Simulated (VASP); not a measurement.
Wanted: the native input for a VASP 6.6.1 run.

```
Task                               : single point
Functional                         : HSE(alpha, omega)
Potentials or basis                : VASP PAW PBE potentials, release 64 (Si, Ge_d)
Cutoff                             : 520 eV
k mesh                             : 6 × 6 × 2
Occupations                        : fermi-dirac, width 0.05 eV
Spin                               : no spin polarisation
Screening parameter                : 0.1
Grid for exact exchange (PRECFOCK) : Fast
Further INCAR settings             : ALGO = Normal; EDIFF = 1e-07
```

Crystal: Si3Ge.

```xyz
4
Lattice="2.7150 0.0000 0.0000 -1.3575 2.3513 0.0000 0.0000 0.0000 10.1106" Properties=species:S:1:pos:R:3 pbc="T T T"
Si    0.0000    0.0000    5.0553
Si    0.0000    0.0000    7.5178
Si    0.0000    0.0000    2.5928
Ge    0.0000    0.0000    0.0000
```

The cell was built by a generator and needn't be a form met in nature.

These files were run (other wordings do the same):

POSCAR

```
Si3Ge
1.0
    2.7150000000      0.0000000000      0.0000000000
   -1.3575000000      2.3512600000      0.0000000000
    0.0000000000      0.0000000000     10.1106100000
Si Ge
3 1
Direct
    0.0000000000      0.0000000000      0.5000000000
    0.0000000000      0.0000000000      0.7435600000
    0.0000000000      0.0000000000      0.2564400000
    0.0000000000      0.0000000000      0.0000000000
```

INCAR.step1

```
ALGO = Normal
EDIFF = 1E-5
ENCUT = 520
GGA = PE
ISIF = 2
ISMEAR = -1
LASPH = True
LCHARG = False
LREAL = False
LWAVE = True
NELM = 80
PREC = Accurate
SIGMA = 0.05
```

INCAR.step2

```
AEXX = 0.25
ALGO = Normal
EDIFF = 1E-7
ENCUT = 520
GGA = PE
HFSCREEN = 0.1
ISIF = 2
ISMEAR = -1
ISTART = 1
LASPH = True
LCHARG = False
LHFCALC = True
LREAL = False
LWAVE = False
NELM = 80
PREC = Accurate
PRECFOCK = Fast
SIGMA = 0.05
```

KPOINTS

```
k-points
0
Gamma
  6 6 2
```

Potentials or basis: VASP PAW PBE potentials, release 64 (Si, Ge_d).

The run is started by

```console
$ cat potpaw_PBE.64/Si/POTCAR potpaw_PBE.64/Ge_d/POTCAR > POTCAR
$ cp INCAR.step1 INCAR
$ mpirun -np 1 vasp_std > vasp.out
$ cp INCAR.step2 INCAR
$ mpirun -np 1 vasp_std > vasp.out
```

It gave:

```yaml
Pressure: -3.6 GPa
Largest_force: 0.127 eV/Å
```

Caveat: the k mesh is coarse (spacing up to 0.45 Å⁻¹), so the values aren't converged, least of all with exact exchange; the PAW data sets were made with another functional, which shifts forces and pressure a little.

It took 30 min on 1 thread of Intel(R) Xeon(R) Platinum 8488C (Sapphire Rapids), with other jobs on the host, peak memory 0.28 GiB.

A second look at the settings:

There is a warning in the output of the VASP run above:

```
Your highest band is occupied at some k-points! Unless you are
performing a calculation for an insulator or semiconductor, without
unoccupied bands, you have included TOO FEW BANDS!! Please increase
the parameter NBANDS in file INCAR to ensure that the highest band
is unoccupied at all k-points. It is always recommended to include
a few unoccupied bands to accelerate the convergence of
molecular-dynamics runs (even for insulators or semiconductors),
since the presence of unoccupied bands improves wavefunction
prediction and helps to suppress 'band-crossings'.
```

With 17 bands the highest one wasn't always empty. A run without an empty band can't tell whether further states should be occupied, and if they should, its results are off.

So the calculation was run again with this line in the INCAR, all else as before:

```
NBANDS = 24
```

The warning no longer appears.

|  | first run | second run |
| --- | --- | --- |
| energy per atom, σ → 0 (eV) | -5.7528 | -5.7572 |
| pressure (GPa) | -3.63 | -2.13 |
| largest force on an atom (eV/Å) | 0.127 | 0.092 |

With the change the pressure rises by 1.50 GPa and the energy per atom falls by 0.0044 eV. As far as this setting goes, the second run's values are the better ones. The other settings and the input cell are as before, and weren't tested.

Both runs used VASP 6.6.1, the later one in a build with local bug fixes that don't change this comparison. The second took 13 min on one core of an Intel Xeon 6975P-C, on a shared host.
